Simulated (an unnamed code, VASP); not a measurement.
**YbS: VASP beside the unnamed code**

Aim: how closely do two programs agree when they are given the same cell, functional and k mesh? The cell is taken from a series of runs on this material, whose earlier steps may have relaxed, scaled, displaced or heated it; both programs get it as it stands.

Main program and level: unnamed code; plane waves, with VASP 6.6.1 beside it; HSE06.

## 1. Starting point

The structure is cubic, space group Fm-3m (No. 225). Conventional cell: a = 5.677 Å, b = 5.677 Å, c = 5.677 Å, α = 90.00°, β = 90.00°, γ = 90.00°. Nearest to Yb lie 6 S at 2.84 Å. Nearest to S lie 6 Yb at 2.84 Å. Farther neighbours and most contacts between anions are not listed.

## 2. VASP: single point, HSE06

With cell and atoms fixed, the geometry can't cause a difference; cores, projectors, grids and the points listed under the comparison can.

Lines of VASP's logs that name or quote its potential files are left out.

The run reads the wave functions of an earlier VASP run, which isn't shown here.

INCAR

```
SYSTEM = YbS
PREC = Accurate
ENCUT = 450
EDIFF = 1E-06
NELM = 100
ISMEAR = 0
SIGMA = 0.1
LREAL = .FALSE.
ALGO = Normal
LHFCALC = .TRUE.
AEXX = 0.25
GGA = PE
HFSCREEN = 0.208
LASPH = .TRUE.
NBANDS = 21
PRECFOCK = Fast
LORBIT = 11
LWAVE = .FALSE.
LCHARG = .FALSE.
KPAR = 8
ISIF = 2
```

POSCAR

```
YbS
1.0
    0.0000000000      2.8385000000      2.8385000000
    2.8385000000      0.0000000000      2.8385000000
    2.8385000000      2.8385000000      0.0000000000
Yb S
1 1
Direct
    0.5000000000      0.5000000000      0.5000000000
    0.0000000000      0.0000000000      0.0000000000
```

KPOINTS

```
Automatic mesh
0
Gamma
6 6 6
0 0 0
```

PAW data sets: Yb and S (PBE family, release 64).

Started as:

```sh
> mpirun -np 8 vasp_std
```

Numbers of over 12 decimals in the logs are rounded to 6 here.

Output:

```text
[banner, memory and clock lines left out]
running    8 mpi-ranks, on    1 nodes
 distrk:  each k-point on    1 cores,    8 groups
 distr:  one band on    1 cores,    1 groups

 POSCAR found type information on POSCAR YbS
 POSCAR found :  2 types and       2 ions
|                                                                             |
|           W    W    AA    RRRRR   N    N  II  N    N   GGGG   !!!           |
|           W    W   A  A   R    R  NN   N  II  NN   N  G    G  !!!           |
|           W    W  A    A  R    R  N N  N  II  N N  N  G       !!!           |
|           W WW W  AAAAAA  RRRRR   N  N N  II  N  N N  G  GGG   !            |
|           WW  WW  A    A  R   R   N   NN  II  N   NN  G    G                |
|           W    W  A    A  R    R  N    N  II  N    N   GGGG   !!!           |
|                                                                             |
|     For optimal performance we recommend to set                             |
|       NCORE = 2 up to number-of-cores-per-socket                            |
|     NCORE specifies how many cores store one orbital (NPAR=cpu/NCORE).      |
|     This setting can greatly improve the performance of VASP for DFT.       |
|     The default, NCORE=1 might be grossly inefficient on modern             |
|     multi-core architectures or massively parallel machines. Do your [...]  |
|     Unfortunately you need to use the default for GW and RPA                |
|     calculations (for HF NCORE is supported but not extensively tested      |
|     yet).                                                                   |
|                                                                             |

 LDA part: xc-table for (Slater+PW92), standard interpolation
 found WAVECAR, reading the header
 POSCAR, INCAR and KPOINTS ok, starting setup
 FFT: planning ... GRIDC
 FFT: planning ... GRID_SOFT
 FFT: planning ... GRID
 reading WAVECAR
 the WAVECAR file was read successfully
 initial charge from wavefunction
 entering main loop
       N       E                     dE             d eps       ncg     rms          rms(c)
DAV:   1    -0.148991413962E+02   -0.14899E+02   -0.49564E+00   938   0.723E+01    0.101E+01
DAV:   2    -0.145077899367E+02    0.39135E+00   -0.37652E+00   833   0.129E+02    0.141E+01
DAV:   3    -0.145143911568E+02   -0.66012E-02   -0.47874E-01  1054   0.247E+01    0.242E+00
[... 4 lines left out ...]
DAV:   8    -0.145194213377E+02   -0.14598E-05   -0.24821E-05  1032   0.497E-02    0.838E-01
DAV:   9    -0.145194230951E+02   -0.17575E-05   -0.73108E-06  1054   0.254E-02    0.524E-01
DAV:  10    -0.145194240570E+02   -0.96187E-06   -0.30819E-06   832   0.163E-02
   1 F= -.14519424E+02 E0= -.14519424E+02  d E =-.293012E-09
```

OUTCAR, selected parts (step 2):

```text
ion  position               nearest neighbor table
   1  0.500  0.500  0.500-   2 2.84   2 2.84   2 2.84   2 2.84   2 2.84   2 2.84
   2  0.000  0.000  0.000-   1 2.84   1 2.84   1 2.84   1 2.84   1 2.84   1 2.84

  LATTYP: Found a face centered cubic cell.
 ALAT       =     5.6770000000

 Subroutine GETGRP returns: Found 48 space group operations
 (whereof 48 operations were pure point group operations)

The static configuration has the point symmetry O_h .

 Found     16 irreducible k-points:

   k-points           NKPTS =     16   k-points in BZ     NKDIM =    216   number of bands    NBANDS=     21

   dimension x,y,z NGX =    28 NGY =   28 NGZ =   28
   dimension x,y,z NGXF=    56 NGYF=   56 NGZF=   56

   ENCUT  =  450.0 eV  33.07 Ry    5.75 a.u.   6.94  6.94  6.94*2*pi/ulx,y,z

   NELECT =      30.0000    total number of electrons

 k-points in reciprocal lattice and weights: Automatic mesh
   0.00000000  0.00000000  0.00000000       0.005
   0.16666667  0.00000000  0.00000000       0.037
   0.33333333  0.00000000  0.00000000       0.037
   0.50000000  0.00000000  0.00000000       0.019
   0.16666667  0.16666667  0.00000000       0.028
   0.33333333  0.16666667  0.00000000       0.111
   0.50000000  0.16666667  0.00000000       0.111
  -0.33333333  0.16666667  0.00000000       0.111
  -0.16666667  0.16666667  0.00000000       0.056
[...]
-0.33333333  0.33333333  0.16666667       0.111
  -0.33333333  0.50000000  0.16666667       0.056

  exchange ACFDT corr.  =         0.00000000  see jH, gK, PRB 81, 115126

 average (electrostatic) potential at core
       1 -23.3494       2 -84.1553

 E-fermi :   3.8195

 k-point     1 :       0.0000    0.0000    0.0000
  band No.  band energies     occupation
    ...
     11       3.0385      2.00000
     12       3.0385      2.00000
     13       3.4272      2.00000
     14       3.4272      2.00000
     15       3.4272      2.00000
     16       5.9559      0.00000
     17       6.6790      0.00000
     18       6.6790      0.00000
     19       6.6790      0.00000
     20       7.7314      0.00000
    ...

 k-point     2 :       0.1667    0.0000    0.0000
  band No.  band energies     occupation
    ...
     11       3.0086      2.00000
     12       3.0389      2.00000
     13       3.1943      2.00000
     14       3.2409      2.00000
     15       3.2409      2.00000
     16       6.5226      0.00000
     17       7.2597      0.00000
     18       7.2597      0.00000
     19       7.6180      0.00000
     20       8.7302      0.00000
    ...

 k-point     3 :       0.3333    0.0000    0.0000
  band No.  band energies     occupation
    ...
     11       2.9582      2.00000
     12       3.0398      2.00000
     13       3.0561      2.00000
     14       3.0642      2.00000
     15       3.0642      2.00000
     16       7.0260      0.00000
     17       8.7303      0.00000
     18       8.7303      0.00000
     19       9.6504      0.00000
     20      10.9260      0.00000
    ...

  Total       -0.2559941     -0.2559941     -0.2559941      0.0000000      0.0000000      0.0000000
  in kB       -8.9669329     -8.9669329     -8.9669329      0.0000000      0.0000000      0.0000000
  external PRESSURE =      -8.9669329 kB  Pullay stress =       0.0000000 kB

  energy-cutoff  :      450.00
  volume of cell :       45.74
      direct lattice vectors                 reciprocal lattice vectors
     0.000000000  2.838500000  2.838500000    -0.176149375  0.176149375  0.176149375
     2.838500000  0.000000000  2.838500000     0.176149375 -0.176149375  0.176149375
     2.838500000  2.838500000  0.000000000     0.176149375  0.176149375 -0.176149375

 POSITION                                       TOTAL-FORCE (eV/Angst)
 -----------------------------------------------------------------------------------
      2.83850      2.83850      2.83850        -0.000000     -0.000000     -0.000000
      0.00000      0.00000      0.00000         0.000000      0.000000      0.000000
 -----------------------------------------------------------------------------------
    total drift:                                0.000005      0.000003      0.000002

  FREE ENERGIE OF THE ION-ELECTRON SYSTEM (eV)
  ---------------------------------------------------
  free  energy   TOTEN  =       -14.5194240570 eV

  energy  without entropy=      -14.5194240567  energy(sigma->0) =      -14.51942406

 total charge
# of ion       s       p       d       f       tot
--------------------------------------------------
    1        2.087   6.098   0.271  13.811  22.269
    2        1.306   2.495   0.000   0.000   3.801
--------------------------------------------------
tot          3.393   8.593   0.271  13.811  26.069

[... 3 further parts left out ...]
```

This run has no spin polarisation, so a moment on Yb, if there is one, isn't seen.

## 3. The unnamed code: single point, HSE06

The unnamed code runs on its default PAW (the set named soft_2) files.

The same cell, functional, mesh and smearing now go to the unnamed code, which takes its cutoff from its data sets.

input.yaml

```yaml
crystal:
  lattice:
    - [0.0, 2.8385, 2.8385]
    - [2.8385, 0.0, 2.8385]
    - [2.8385, 2.8385, 0.0]
  atoms:
    - { symbol: Yb, position: [0.5, 0.5, 0.5] }
    - { symbol: S, position: [0.0, 0.0, 0.0] }
kpoints:
  mp_grid: { grid: [6, 6, 6] }
  band_path:
    path:
      - [0.0, 0.0, 0.0]
      - [0.5, 0.0, 0.5]
      - [0.625, 0.25, 0.625]
      - [0.375, 0.375, 0.75]
      - [0.5, 0.5, 0.5]
      - [0.5, 0.25, 0.75]
    npoints: 1
hamiltonian:
  xc: hse06
scf:
  occupations: { method: gaussian, width: 0.1 }
  n_extra_bands: 5
output:
  eigenvalues: true
  populations: true
```

Started as:

```sh
> dft run input.yaml --threads 8 --pin off --max-ram 16384MiB --backend cpu --events-out ev --progress --plain --runs-dir out
```

Output:

```text
Yb: projections on atomic orbitals take those of the free atom [Kr 4d10] 4f14 5s2 5p6 5d0 6s2, of charge +0.00 (hamiltonian.pseudopotentials.projection_atoms); the dataset's partial waves leave at most 1.5e-4 of an orbital's norm unspanned inside its sphere
scf.n_extra_bands = 5 over 15 filled bands (N_el = 30.0): the run solves 20 bands
Engine: dft, x86_64-unknown-linux-gnu
Pseudopotentials: kind: paw
Pseudopotential: Yb, paw, valence charge 24, recommended cutoff 420 eV (normal), Yb.paw
Pseudopotential: S, paw, valence charge 6, recommended cutoff 420 eV (normal), S.paw
Functional definition: HSE06
  parameter a = 0.25
  parameter omega = 0.11/bohr
  exchange = pbe_x - a*pbe_x_sr(omega) + a*exact_x_sr(omega)
  correlation = pbe_c
Crystal: 2 atoms, lattice volume = 45.740 Å³
Basis set: ecut = 420 eV, 893 PW (Γ)
Bands: 20, of which v1, the nominal top of the filled ones, is band 15 counted from 1 (14 counted from 0)
Symmetry: 48 space group operations
Space group: Fm-3m (ITA 225), of the structure as read, at distance tolerance 3.6e-5 Å
k-points: 16 of 216
Non-local potential: Yb, projectors of the file, l = 0: 3, l = 1: 2, l = 2: 2, l = 3: 3
Non-local potential: S, projectors of the file, l = 0: 2, l = 1: 2, l = 2: 2
PAW form: soft (Blöchl's): semilocal exchange-correlation on the pseudo side does not see the compensation charge
PAW frozen core: Yb, regenerated for the run's functional, and the local potential with it (the file was generated under x = pbe(κ = 0.804, μ = 0.219515), c = pbe(β = 0.066725))
PAW frozen core: S, regenerated for the run's functional, and the local potential with it (the file was generated under x = pbe(κ = 0.804, μ = 0.219515), c = pbe(β = 0.066725))
PAW one-centre angular grid: Yb, 590 points (default); XC on 64 Gauss nodes
PAW one-centre angular grid: S, 110 points (default); XC on 64 Gauss nodes
Initial density: superposition of atomic densities (neutral atoms: chi_scale 0, normalization atom), corrected by the library's trained network
Initial wavefunctions: pseudopotential atomic-orbital guess
Functional: x = pbe(κ = 0.804, μ = 0.219515), c = pbe(β = 0.066725), warm-up for x = pbe(κ = 0.804, μ = 0.219515) + 0.25 (exact − pbe) at short range (hse, ω = 0.207870 Å⁻¹), c = pbe(β = 0.066725); HSE06 as pw.x's `hse` composes it (authors' and Libxc's form: `xc: wpbeh`)
SCF iter   1: F=—  HF=-14701.318597 eV  |F-HF|=—  |Δ(HF+E_count)|=         —  Δρ=1.24e-2  dr2=6.04e-2  ethr=1.77e-3  ⟨swp⟩=6.1  Hψ=1389  notcnv=0
preconditioner: auto → Kerker (q_TF=auto, 2.543 Å⁻¹)  [metal: Δε(μ)=0.122 eV  Ē_g=11.026 eV  σ=0.100 eV  W_gap=0.47  n_scr=14 (ndim 8)  ℏωp=29.1 eV  f_vac=0.000  D(μ)=0.80/eV (n_scr^D=0)]
SCF iter   2: F=—  HF=-14701.307570 eV  |F-HF|=—  |Δ(HF+E_count)|=   1.10e-2  Δρ=3.70e-3  dr2=6.74e-3  ethr=2.01e-4  ⟨swp⟩=3.0  Hψ=629  notcnv=0  defer=1
iter 3 solved again at ethr=1.42e-6 eV; its pass at ethr=2.25e-5 eV (dr2=4.27e-4 eV) is discarded
SCF iter   3: F=—  HF=-14701.306954 eV  |F-HF|=—  |Δ(HF+E_count)|=   6.16e-4  Δρ=5.93e-4  dr2=3.46e-4  ethr=1.42e-6  ⟨swp⟩=4.6  Hψ=1410  notcnv=0
eigensolver tolerance schedule: the retry pair's looser diagonalisation over-reported the residual by 0.24 of it (diagonalisation noise at 0.26 of the residual, at the tolerance the schedule requests for it); recorded, not acted on — ethr = c·dr2/N_el stays at c = 1.0e-1
SCF iter   4: F=—  HF=-14701.306642 eV  |F-HF|=—  |Δ(HF+E_count)|=   3.13e-4  Δρ=8.68e-4  dr2=4.32e-4  ethr=1.15e-6  ⟨swp⟩=3.9  Hψ=751  notcnv=0
SCF iter   5: F=—  HF=-14701.306590 eV  |F-HF|=—  |Δ(HF+E_count)|=   5.18e-5  Δρ=3.91e-4  dr2=3.93e-5  ethr=1.15e-6  ⟨swp⟩=2.0  Hψ=562  notcnv=0
SCF iter   6: F=—  HF=-14701.306602 eV  |F-HF|=—  |Δ(HF+E_count)|=   1.22e-5  Δρ=4.40e-4  dr2=6.10e-5  ethr=1.31e-7  ⟨swp⟩=4.6  Hψ=789  notcnv=0
SCF iter   7: F=—  HF=-14701.306597 eV  |F-HF|=—  |Δ(HF+E_count)|=   5.29e-6  Δρ=1.88e-4  dr2=1.19e-5  ethr=1.31e-7  ⟨swp⟩=2.0  Hψ=562  notcnv=0
SCF iter   8: F=—  HF=-14701.306595 eV  |F-HF|=—  |Δ(HF+E_count)|=   1.42e-6  Δρ=3.72e-5  dr2=5.30e-7  ethr=3.95e-8  ⟨swp⟩=3.9  Hψ=665  notcnv=0
SCF iter   9: F=—  HF=-14701.306596 eV  |F-HF|=—  |Δ(HF+E_count)|=   8.26e-8  Δρ=2.08e-5  dr2=1.60e-7  ethr=1.77e-9  ⟨swp⟩=4.6  Hψ=671  notcnv=0
[...]
SCF 1 converged in 12 iterations: F = -14701.306596 eV  dr2 = 2.29e-11
  greatest PAW one-centre occupation: 0.996 electrons in one spin orbital (limit 2), on the Yb atom at site 0 (counted from 0), in its partial waves of l = 0
Initial density: handed on by an earlier stage of this run
Initial wavefunctions: those handed on with the density
Functional: x = pbe(κ = 0.804, μ = 0.219515) + 0.25 (exact − pbe) at short range (hse, ω = 0.207870 Å⁻¹), c = pbe(β = 0.066725); HSE06 as pw.x's `hse` composes it (authors' and Libxc's form: `xc: wpbeh`)
Exchange kernel: α = 0.2500, screened, ω = 0.2079 Å⁻¹, Wigner–Seitz truncation, v(0) = 1046.6490 eV·Å³, q-mesh 6×6×6, nearest image of the exchange supercell L = 24.09 Å, pair-density grid 15×15×15, without the augmentation charges, whose exchange is taken in its separable form by FFT convolution over the k-point mesh (sized by the pseudopotential files, 24×24×24 at the most), smooth part of the exact exchange by density-matrix convolution
Frozen-core exchange: fock
[...]
eigensolver tolerance schedule calibrated: the retry pair's looser diagonalisation under-reported the residual by θ = 0.31 (0.18/decade); ethr = c·dr2/N_el runs at the constant in force after the calibration composes with the one it found (an armed cap, an earlier calibration), c = 3.1e-2
preconditioner: auto → none  [insulator: Δε(μ)=2.156 eV  Ē_g=13.869 eV  σ=0.100 eV  W_gap=1.00  n_scr=14 (ndim 8)  ℏωp=29.1 eV  f_vac=0.000  D(μ)=0.00/eV (n_scr^D=0)]
[...]
SCF iter   8: F=—  HF=-14700.943790 eV  |F-HF|=—  |Δ(HF+E_count)|=   1.90e-2  Δρ=2.38e-3  dr2=2.28e-3  ethr=8.41e-7  ⟨swp⟩=5.5  Hψ=1206  notcnv=0
SCF iter   9: F=—  HF=-14700.943236 eV  |F-HF|=—  |Δ(HF+E_count)|=   5.54e-4  Δρ=9.30e-4  dr2=4.29e-4  ethr=8.41e-7  ⟨swp⟩=4.2  Hψ=871  notcnv=0
SCF iter  10: F=—  HF=-14700.943140 eV  |F-HF|=—  |Δ(HF+E_count)|=   9.60e-5  Δρ=2.92e-4  dr2=9.98e-5  ethr=3.60e-7  ⟨swp⟩=4.0  Hψ=826  notcnv=0
SCF iter  11: F=-14700.943644 eV  HF=-14700.943671 eV  |F-HF|=2.60e-5  |Δ(HF+E_count)|=   5.30e-4  Δρ=2.55e-4  dr2=2.90e-5  ethr=3.50e-8  ⟨swp⟩=5.2  Hψ=1143  notcnv=0
SCF 2 stopped early in 11 iterations: F = -14700.943644 eV  dr2 = 2.90e-5
[... 8 lines left out ...]
iter 5 solved again at ethr=2.68e-11 eV; its pass at ethr=4.11e-10 eV (dr2=8.03e-9 eV) is discarded
SCF iter   5: F=-14700.941214 eV  HF=-14700.941214 eV  |F-HF|=3.13e-9  |Δ(HF+E_count)|=   2.83e-8  Δρ=3.02e-6  dr2=4.28e-8  ethr=2.68e-11  ⟨swp⟩=4.8  Hψ=1508  notcnv=0
eigensolver tolerance schedule: the retry pair's looser diagonalisation over-reported the residual by 0.88 of it (diagonalisation noise at 1.00 of the residual, at the tolerance the schedule requests for it); recorded, not acted on — ethr = c·dr2/N_el stays at c = 1.0e-1
SCF 3 converged in 5 iterations: F = -14700.941214 eV  dr2 = 4.28e-8
hybrid outer 2: dexx = +7.809e-6 eV, tail = 8.92e-7 eV, Δε = 1.01e-2 eV (about 6.22e-4 eV left of the loop's levels)
NSCF: frozen V_eff on 6 k-points
hybrid SCF converged: 2 outer / 16 inner (+12 warm-up), last move |dexx| = 7.81e-6 eV, tail = 8.92e-7 eV
Stability not checked: this state was not tested for a lower state beside it, because the functional holds exact exchange (a hybrid, or Hartree-Fock), whose exchange loop this test does not read (fock_operator; see scf.lower_state_search)
Free energy (F): -14700.941215 eV
Frozen-core exchange: fock
Harris-Foulkes:  -14700.941215 eV  (|F-HF|=3.13e-9)
Internal energy: -14700.941215 eV  (E = F + TS)
E sigma→0 (E₀):  -14700.941215 eV
Fermi energy:    11.379057 eV
--- Per-component energies (eV) ---
  E_band       = 21.995024
  E_kinetic    = 457.328752
  E_local      = -6372.944401  (includes V_loc(G=0)·N_el)
  E_nonlocal   = 582.789366
  E_hartree    = 2801.395103
  E_xc         = -208.438104
  E_vxc        = -231.362221  (∫ρ·V_xc dr)
  E_exx        = -109.536526  (= α·E_x^exact, valence–valence)
  E_paw        = -7896.566004  (= ΣΔE_a)
  E_vpaw       = 202.468190  (= ΣTr[D̂ρ^β])
  E_aug_tail   = 0.000005  (compensation charges beyond the density's cutoff)
  E_ewald      = -3956.641420
  E_core_change = 1.672013  (= ΣΔE_core)
  E_smearing   = -0.000000  (= −TS)
  E_closure    = -0.000000  (closes the sum)
  Σ components = -14700.941215   (vs F -14700.941215, Δ=0.00e0)
--- Band table (eV; the first three rows and the last of 16) ---
  k-point 0: bands = [... 11 lower, 10.4998, 10.9001, 10.9001, 10.9001, 13.5915, 14.3246, 14.3246, 14.3246, ... 1 higher]
  k-point 1: bands = [... 11 lower, 10.5002, 10.6596, 10.7094, 10.7094, 14.1594, 14.9041, 14.9041, 15.2505, ... 1 higher]
  k-point 2: bands = [... 11 lower, 10.5010, 10.5178, 10.5267, 10.5267, 14.6534, 16.3764, 16.3764, 17.2840, ... 1 higher]
  k-point 15: bands = [... 11 lower, 10.4756, 10.4776, 10.4869, 10.5667, 13.5916, 16.1428, 16.8368, 18.2337, ... 1 higher]
--- Löwdin populations: 2 sites ---
  site symbol       q [e]
     0     Yb     23.7492
     1      S      6.2159
  spilling = 0.001164 (of n_electrons = 30.000000)
```

Run time: 36 s. Hardware: 8 threads of Intel Xeon at 2.70GHz, shared host; peak memory 1.5 GiB.

## 4. Comparison

Known differences besides the potentials themselves: exact exchange at q = 0 is treated differently, which shows on coarse meshes; VASP keeps PBE cores, the unnamed code makes them for the functional; the cutoff is 420 eV in the unnamed code and 450 eV in VASP; VASP takes a coarser grid for exact exchange (PRECFOCK = Fast). Total energies have different zeros and are not compared.

Compared:

| quantity | unnamed code | VASP | difference |
| --- | --- | --- | --- |
| gap on the k mesh (eV) | 0.958 | 0.787 | +0.170 |

A gap on the mesh is an upper bound, since the band edges may lie between its points.

## 5. Results

```
difference in gap on the k mesh (single point, HSE06) : 0.17 eV
```

In words: The difference in gap on the k mesh is 0.17 eV (single point, HSE06), beyond the 0.08 eV picked in this series as the mark of a large difference. What causes the difference of the single point, HSE06 pair stays open here. How closely two codes agree says nothing of how well the functional describes the real material.

## Going back: the electronic cycle stopped too early

The electronic cycle of VASP's single point in step 2 ended like this:

```text
DAV:   8    -0.145194213377E+02   -0.14598E-05   -0.24821E-05  1032   0.497E-02    0.838E-01
DAV:   9    -0.145194230951E+02   -0.17575E-05   -0.73108E-06  1054   0.254E-02    0.524E-01
DAV:  10    -0.145194240570E+02   -0.96187E-06   -0.30819E-06   832   0.163E-02
```

It met EDIFF = 1e-06 eV while the density's residual, rms(c) in the last column, was still 0.052. EDIFF only tests the change in energy from one step to the next, and that can pause while the density is still moving.

The rerun has a tighter EDIFF. It starts from fresh semilocal orbitals, as the first run did. Changes to INCAR:

```diff
-EDIFF = 1E-06
+EDIFF = 1E-09
-NELM = 100
+NELM = 300
```

Started by `mpirun -np 8 vasp_std`, it ends with:

```text
DAV:  23    -0.145194225166E+02    0.13221E-08   -0.20239E-10   351   0.333E-04    0.680E-04
DAV:  24    -0.145194225154E+02    0.11330E-08   -0.15813E-10   351   0.292E-04    0.386E-04
DAV:  25    -0.145194225150E+02    0.39144E-09   -0.11731E-10   351   0.281E-04
   1 F= -.14519423E+02 E0= -.14519423E+02  d E =-.287231E-09
```

Before and after:

| run | EDIFF (eV) | last rms(c) | energy (eV) | gap (eV) | pressure (GPa) |
| --- | --- | --- | --- | --- | --- |
| first run | 1e-06 | 5.2e-02 | -14.5194 | 0.787 | -0.90 |
| the same again | 1e-06 | 5.3e-02 | -14.5194 | 0.787 | -0.89 |
| test | 1e-08 | 8.2e-03 | -14.5194 | 0.788 | -0.03 |
| rerun | 1e-09 | 3.9e-05 | -14.5194 | 0.788 | 0.07 |

The last step of the series changes these results by at most 0.0001 eV and 0.10 GPa, which is about how well the rerun is converged in this setting. The first run was on 8 MPI ranks of AMD EPYC 9R45 (Zen 5), shared host. The new runs used another build of VASP 6.6.1, on 8 MPI ranks of AMD EPYC (Zen 3) in a virtual machine, shared host.

The pressure goes from -0.90 to 0.07 GPa. These values supersede the first ones. Other numbers and conclusions above still rest on the first settings, and may be off too.

Beside the unnamed code, whose run is unchanged (differences are the unnamed code less VASP):

| quantity | unnamed code | VASP, first | VASP, rerun | difference, first | difference, rerun |
| --- | --- | --- | --- | --- | --- |
| gap (eV) | 0.958 | 0.787 | 0.788 | +0.170 | +0.170 |

[Lines on the potential files, build, host, timing and source positions are cut from VASP's logs without a mark.]

[Logs are printed without paths, hosts, clocks, repeated set-up lines and the standing remarks that a program may print on its own settings, such as how far it seeks lower states.]

[Hosts, paths, dates, database ids (printed as entryN), source tags and the programs' standing remarks are cut or masked in the printed files.]

[VASP runs that did not converge can be left out without a line of their own.]
